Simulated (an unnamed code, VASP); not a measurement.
## Sn2TeO: VASP beside the unnamed code

```
CELL_PARAMETERS angstrom
4.00947 0.00000 0.00000
-2.00473 3.47230 0.00000
0.00000 0.00000 8.72729
ATOMIC_POSITIONS crystal
Sn 0.00000 0.00000 0.69392
Sn 0.00000 0.00000 0.30608
Te 0.00000 0.00000 0.50000
O 0.00000 0.00000 0.00000
```

Alike in both runs: task relaxation of cell and atoms; functional PBE; k mesh 6 × 6 × 2; occupations gaussian, width 0.1 eV; no spin polarisation.

|  | VASP | unnamed code |
| --- | --- | --- |
| version | VASP 6.6.1 | unnamed code |
| potentials or method | VASP PAW PBE potentials, release 64 (Sn_d, Te, O), cutoff 600 eV | scalar-relativistic, plane waves, PAW |
| valence electrons in the cell | 40 | 50 |

|  | VASP | unnamed code | unnamed code less VASP |
| --- | --- | --- | --- |
| gap on the k mesh at the Fermi level, each at its own relaxed structure (eV) | none | none | - |
| relaxed volume (Å³/atom) | 25.36 | 25.25 | -0.112 |
| relaxed length of the cell vector where the two differ most in proportion (Å) | 10.771 | 10.729 | -0.0416 |

A gap of «none» marks a metal or a gap that the smearing closes. VASP's potentials hold 40 valence electrons a cell and the unnamed code's 50, so a difference there can come from the potentials and not from the codes.

Spin-orbit coupling is off throughout. Noted on VASP's run: the volume moved by over 15 %; too few bands were computed for a metal, which may touch its energy and stress.

Cost of the runs:

- unnamed code: 64 s of wall time on 1 thread of an Arm Neoverse V1, started by `dft run input.yaml --threads 1 --pin off --max-ram 2560MiB --backend cpu --events-out ev --progress --plain --runs-dir out`.

Each time is that of a single run on a shared host, so it is rough. The unnamed code's time covers its whole relaxation, of 16 steps. The unnamed code was a development build. These times show the scale of the cost.

A closer look at the VASP input:

The output of the VASP run above holds a warning:

```
Your highest band is occupied at some k-points! Unless you are
performing a calculation for an insulator or semiconductor, without
unoccupied bands, you have included TOO FEW BANDS!! Please increase
the parameter NBANDS in file INCAR to ensure that the highest band
is unoccupied at all k-points. It is always recommended to include
a few unoccupied bands to accelerate the convergence of
molecular-dynamics runs (even for insulators or semiconductors),
since the presence of unoccupied bands improves wavefunction
prediction and helps to suppress 'band-crossings'.
```

With 24 bands the highest one wasn't always empty. A run without an empty band can't tell whether further states should be occupied, and if they should, its results are off.

So the calculation was run again with this line in the INCAR, and nothing else changed:

```
NBANDS = 34
```

The warning no longer appears.

|  | first run | second run |
| --- | --- | --- |
| relaxed volume per atom (Å³) | 25.36 | 25.37 |
| relaxed length of the third cell vector (Å) | 10.771 | 10.772 |

Here the values hardly move, which could only be known by checking.

Both runs used VASP 6.6.1, the later one in a build with local bug fixes.
